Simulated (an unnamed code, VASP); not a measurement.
# H2CClF: VASP beside the unnamed code, part 2 of 2

Aim: how closely do two programs agree when they are given the same cell, functional and k mesh? The cell is taken from a series of runs on this material, whose earlier steps may have relaxed, scaled, displaced or heated it; both programs get it as it stands.

VASP 6.6.1 and the unnamed code.

So far: The structure; VASP: G0W0 gap, PBE.

**3. The unnamed code: G0W0 gap, PBE**

Level of this step: the unnamed code beside VASP: G0W0 on Kohn-Sham DFT, plane waves, PBE (unnamed code).

The unnamed code runs on its PAW soft_1 files.

The same cell, functional and mesh now go to the unnamed code, which takes its cutoff from its data sets.

input.yaml

```yaml
crystal:
  lattice:
    - [5.0206, 0.0, 0.0]
    - [0.0, 4.1477, 0.0]
    - [-2.1143188253, 0.0, 6.4288463713]
  atoms:
    - { symbol: H, position: [0.2844599812, 0.3914798997, 0.1554950368] }
    - { symbol: H, position: [0.7155400188, 0.8914798997, 0.8445049632] }
    - { symbol: H, position: [0.5703338241, 0.1082810285, 0.2707739686] }
    - { symbol: H, position: [0.4296661759, 0.6082810285, 0.7292260314] }
    - { symbol: C, position: [0.3455803542, 0.1409108762, 0.1943099806] }
    - { symbol: C, position: [0.6544196458, 0.6409108762, 0.8056900194] }
    - { symbol: Cl, position: [0.1664256036, 0.0017027134, 0.3683328175] }
    - { symbol: Cl, position: [0.8335743964, 0.5017027134, 0.6316671825] }
    - { symbol: F, position: [0.2641107679, 0.9581254822, 0.0147867764] }
    - { symbol: F, position: [0.7358892321, 0.4581254822, 0.9852132236] }
kpoints:
  mp_grid: { grid: [4, 4, 2] }
hamiltonian:
  xc: pbe
  pseudopotentials: { kind: paw, paw: { folder: soft_1 } }
scf:
  occupations: { method: fixed }
gw:
  n_empty_bands: 503
  ecut_chi: 140
  qp_bands: [v3, c3]
  qp_kpoints: band_edges
  screening: { model: contour_deformation }
```

Command:

```sh
$ dft run input.yaml --threads 2 --pin off --max-ram 92160MiB --backend cuda --events-out ev --progress --plain --runs-dir out --devices 1 --max-vram 13GiB
```

Numbers of over 12 decimals in the logs are rounded to 6 here.

Log:

```text
GPUs: using 1 of 1 available (devices: 1).
Engine: dft, x86_64-unknown-linux-gnu
Pseudopotentials: kind: paw
Pseudopotential: H, paw, valence charge 1, recommended cutoff 420 eV (normal), soft_1/H.paw
Pseudopotential: C, paw, valence charge 4, recommended cutoff 420 eV (normal), soft_1/C.paw
Pseudopotential: Cl, paw, valence charge 7, recommended cutoff 420 eV (normal), soft_1/Cl.paw
Pseudopotential: F, paw, valence charge 7, recommended cutoff 420 eV (normal), soft_1/F.paw
Functional definition: PBE
  parameter kappa = 0.804
  parameter beta = 0.066725
  exchange = pbe_x(kappa = kappa, mu = beta*pi^2/3)
  correlation = pbe_c(beta = beta)
device memory: the entry about to start is reckoned to put 1.1 GiB on a device that reports 57.0 GiB free (of which the cap on the GPU budget leaves the run 13.0 GiB)
GPU FFT provider: cuFFT
GPU libraries: cuBLAS 13.8.2, cuFFT 12.4.0, cuSOLVER 12.3.4
Crystal: 10 atoms, lattice volume = 133.874 Å³
Basis set: ecut = 420 eV, 2603 PW (Γ)
Bands: 30, of which v1, the nominal top of the filled ones, is band 20 counted from 1 (19 counted from 0)
Symmetry: 2 space group operations
Space group: P21 (ITA 4), of the structure as read, at distance tolerance 5.1e-5 Å
k-points: 18 of 32 (time reversal used)
Non-local potential: H, projectors of the file, l = 0: 2, l = 1: 1
Non-local potential: C, projectors of the file, l = 0: 2, l = 1: 2, l = 2: 1
Non-local potential: Cl, projectors of the file, l = 0: 2, l = 1: 2, l = 2: 1
Non-local potential: F, projectors of the file, l = 0: 2, l = 1: 2, l = 2: 1
PAW form: soft (Blöchl's): semilocal exchange-correlation on the pseudo side does not see the compensation charge
PAW one-centre angular grid: H, 110 points (default); XC on 64 Gauss nodes
PAW one-centre angular grid: C, 110 points (default); XC on 64 Gauss nodes
PAW one-centre angular grid: Cl, 110 points (default); XC on 64 Gauss nodes
PAW one-centre angular grid: F, 110 points (default); XC on 64 Gauss nodes
Initial density: superposition of atomic densities (chi_scale 0.1, normalization cell, long waves kept (reshape's long-wave potential 0.59 eV rms))
Initial wavefunctions: pseudopotential atomic-orbital guess
GPU buffer pool allocated for 51840 grid points (all kernels)
GPU transforms: local potential and band sums: pruned to the plane-wave sphere, on 36×27×45
Functional: x = pbe(κ = 0.804, μ = 0.219515), c = pbe(β = 0.066725)
SCF iter   1: F=—  HF=-4347.528577 eV  |F-HF|=—  |Δ(HF+E_count)|=         —  Δρ=1.23e-1  dr2=1.88e1  ethr=3.10e-3  ⟨swp⟩=5.0  Hψ=2307  notcnv=0  defer=143
preconditioner: auto → Resta (q_TF=auto, 2.231 Å⁻¹)  ε∞=3.0  [insulator: Δε(μ)=4.344 eV  Ē_g=13.535 eV  n_scr=26 (ndim 8)  ℏωp=19.3 eV  f_vac=0.036  ε∞_Penn≈3.0]
SCF iter   2: F=—  HF=-4342.668746 eV  |F-HF|=—  |Δ(HF+E_count)|=    4.86e0  Δρ=6.18e-2  dr2=2.82e0  ethr=3.10e-3  ⟨swp⟩=3.0  Hψ=1225  notcnv=0  defer=143
SCF iter   3: F=—  HF=-4341.829877 eV  |F-HF|=—  |Δ(HF+E_count)|=   8.39e-1  Δρ=2.24e-2  dr2=6.16e-1  ethr=3.10e-3  ⟨swp⟩=2.0  Hψ=1115  notcnv=0  defer=112
SCF iter   4: F=—  HF=-4341.612090 eV  |F-HF|=—  |Δ(HF+E_count)|=   2.18e-1  Δρ=3.80e-3  dr2=1.82e-2  ethr=1.54e-3  ⟨swp⟩=2.7  Hψ=978  notcnv=0  defer=144
SCF iter   5: F=—  HF=-4341.616385 eV  |F-HF|=—  |Δ(HF+E_count)|=   4.29e-3  Δρ=1.43e-3  dr2=2.59e-3  ethr=4.54e-5  ⟨swp⟩=2.7  Hψ=828  notcnv=0  defer=144
SCF iter   6: F=—  HF=-4341.617823 eV  |F-HF|=—  |Δ(HF+E_count)|=   1.44e-3  Δρ=3.48e-4  dr2=1.68e-4  ethr=6.48e-6  ⟨swp⟩=2.7  Hψ=833  notcnv=0  defer=144
SCF iter   7: F=—  HF=-4341.617881 eV  |F-HF|=—  |Δ(HF+E_count)|=   5.87e-5  Δρ=7.76e-5  dr2=7.44e-6  ethr=4.19e-7  ⟨swp⟩=2.8  Hψ=863  notcnv=0  defer=144
SCF iter   8: F=—  HF=-4341.617894 eV  |F-HF|=—  |Δ(HF+E_count)|=   1.28e-5  Δρ=1.43e-5  dr2=3.27e-7  ethr=1.86e-8  ⟨swp⟩=2.0  Hψ=801  notcnv=0  defer=110
SCF iter   9: F=-4341.617895 eV  HF=-4341.617895 eV  |F-HF|=2.25e-8  |Δ(HF+E_count)|=   5.81e-7  Δρ=2.83e-6  dr2=1.26e-8  ethr=2.50e-10  ⟨swp⟩=12.3  Hψ=2918  notcnv=0
SCF 1 converged in 9 iterations: F = -4341.617895 eV  dr2 = 1.26e-8
  greatest PAW one-centre occupation: 0.931 electrons in one spin orbital (limit 2), on the F atom at site 9 (counted from 0), in its partial waves of l = 0
device memory: the entry about to start is reckoned to put 1.2 GiB (of the 1.3 GiB reckoned in all, the device holds 0.1 GiB already) on a device that reports 54.9 GiB free (of which the cap on the GPU budget leaves the run 12.9 GiB)
NSCF: frozen V_eff on 18 k-points, pencils in batches of 32, up to order 120
the band table was solved once the SCF had ended and its energy, with any forces and stress, was formed, with the checks that follow a solve (2487 applications of the Hamiltonian). They found nothing against the state; the energy, forces and stress were not computed again (output.eigenvalues in the input reference)
[...]
0    20     -0.8981   -21.1837     2.4146   -16.5444  0.8138    -3.1734    -3.1227  root
     0    21      5.7088    -8.7385    -3.8194   -14.4243  0.8351     7.6023     7.5752  root
     0    22      5.9448    -8.8731    -3.9187   -14.6980  0.8319     7.8810     7.8510  root
     0    23      6.4452    -5.9966    -3.4582   -10.7087  0.8590     7.7100     7.6992  root
     1    18     -1.2680   -21.5153     2.5872   -16.6706  0.8124    -3.5797    -3.5254  root
     1    19     -1.2558   -20.8088     2.5105   -16.0144  0.8114    -3.5981    -3.5397  root
     1    20     -0.9316   -21.3232     2.3992   -16.7366  0.8122    -3.1680    -3.1190  root
     1    21      5.7812    -9.3843    -4.0459   -15.4423  0.8284     7.8265     7.7931  root
     1    22      5.8037    -7.9724    -3.6964   -13.3914  0.8416     7.5487     7.5262  root
     1    23      6.6949    -5.7789    -3.3802   -10.3592  0.8607     7.9048     7.8951  root
     2    18     -1.4221   -21.9776     2.7165   -17.0383  0.8090    -3.6988    -3.6449  root
     2    19     -1.2333   -21.1433     2.5747   -16.2929  0.8123    -3.5656    -3.5089  root
     2    20     -0.8783   -21.5611     2.5016   -16.8225  0.8147    -3.1658    -3.1153  root
     2    21      5.6675    -8.6662    -3.7828   -14.2806  0.8364     7.5247     7.4990  root
     2    22      5.9628    -9.1208    -3.9826   -15.0621  0.8298     7.9537     7.9215  root
     2    23      6.7684    -6.7043    -3.6846   -11.8935  0.8515     8.2899     8.2730  root
     3    18     -1.3815   -21.3351     2.5475   -16.5507  0.8110    -3.6726    -3.6184  root
     3    19     -1.1593   -21.3069     2.5863   -16.4413  0.8130    -3.4946    -3.4387  root
     3    20     -0.9552   -21.3922     2.4841   -16.6750  0.8141    -3.2394    -3.1884  root
     3    21      5.7759    -9.2291    -3.9618   -15.1536  0.8303     7.7698     7.7386  root
     3    22      5.8893    -8.2167    -3.7785   -13.7987  0.8381     7.7182     7.6928  root
     3    23      7.0094    -8.2026    -3.9056   -13.9474  0.8412     8.8767     8.8486  root
     4    18     -1.4637   -21.9264     2.7093   -16.9917  0.8089    -3.7434    -3.6891  root
     4    19     -0.9742   -21.8784     2.6328   -16.9888  0.8146    -3.2829    -3.2309  root
[...]
16    22      5.8985    -9.3782    -3.9773   -15.3192  0.8290     7.8941     7.8621  root
    16    23      6.9290    -6.4784    -3.6000   -11.6290  0.8558     8.4972     8.4796  root
    17    18     -1.4184   -22.0758     2.6758   -17.1957  0.8102    -3.6743    -3.6227  root
    17    19     -0.6512   -21.8691     2.5149   -17.1245  0.8166    -2.9289    -2.8809  root
    17    20     -0.6512   -21.8691     2.5149   -17.1245  0.8166    -2.9289    -2.8809  root
    17    21      5.8895    -9.3347    -3.9575   -15.2571  0.8303     7.8862     7.8544  root
    17    22      5.8895    -9.3347    -3.9575   -15.2571  0.8303     7.8862     7.8544  root
    17    23      7.1809    -7.0341    -3.7467   -12.4439  0.8488     8.8657     8.8440  root
```

Run time: 38 s. Hardware: 1 × NVIDIA H100 80GB HBM3 (shared by up to 6 runs) with 2 threads of AMD EPYC 7R13 (Zen 3), shared host; peak memory 2.1 GiB.

Reading the cycles: dr2 is the Hartree energy of the density residual (eV), the measure of convergence; HF is the Harris–Foulkes estimate of the energy, which meets the free energy F at convergence.

**4. Comparison**

Known differences besides the potentials themselves: fixed occupations in the unnamed code, narrow Gaussian smearing in VASP; the cutoff is 420 eV in the unnamed code and 520 eV in VASP; VASP leaves aspherical gradient terms in its spheres out (LASPH is not set), the unnamed code keeps them; the unnamed code integrates over frequency by contour deformation, VASP on a grid of NOMEGA points. Total energies have different zeros and are not compared.

Both answers:

```
                   quantity  unnamed  VASP  difference
  G0W0 gap on the mesh (eV)   10.02  10.07       -0.05
Kohn-Sham gap under it (eV)    6.00   5.99       +0.01
```

**5. Results**

| Item | Value |
| --- | --- |
| difference in G0W0 gap on the mesh (G0W0 gap, PBE) | -0.051 eV |

What this shows: The difference in G0W0 gap on the mesh is -0.051 eV (G0W0 gap, PBE). Such differences can come from data sets, numerical settings and the points named under the comparisons, not from the functional's error against experiment.

[Lines on the potential files, build, host, timing and source positions are cut from VASP's logs without a mark.]

[Logs are printed without paths, hosts, clocks, repeated set-up lines and the standing remarks that a program may print on its own settings, such as how far it seeks lower states.]

[Hosts, paths, dates, database ids (printed as entryN), source tags and the programs' standing remarks are cut or masked in the printed files.]
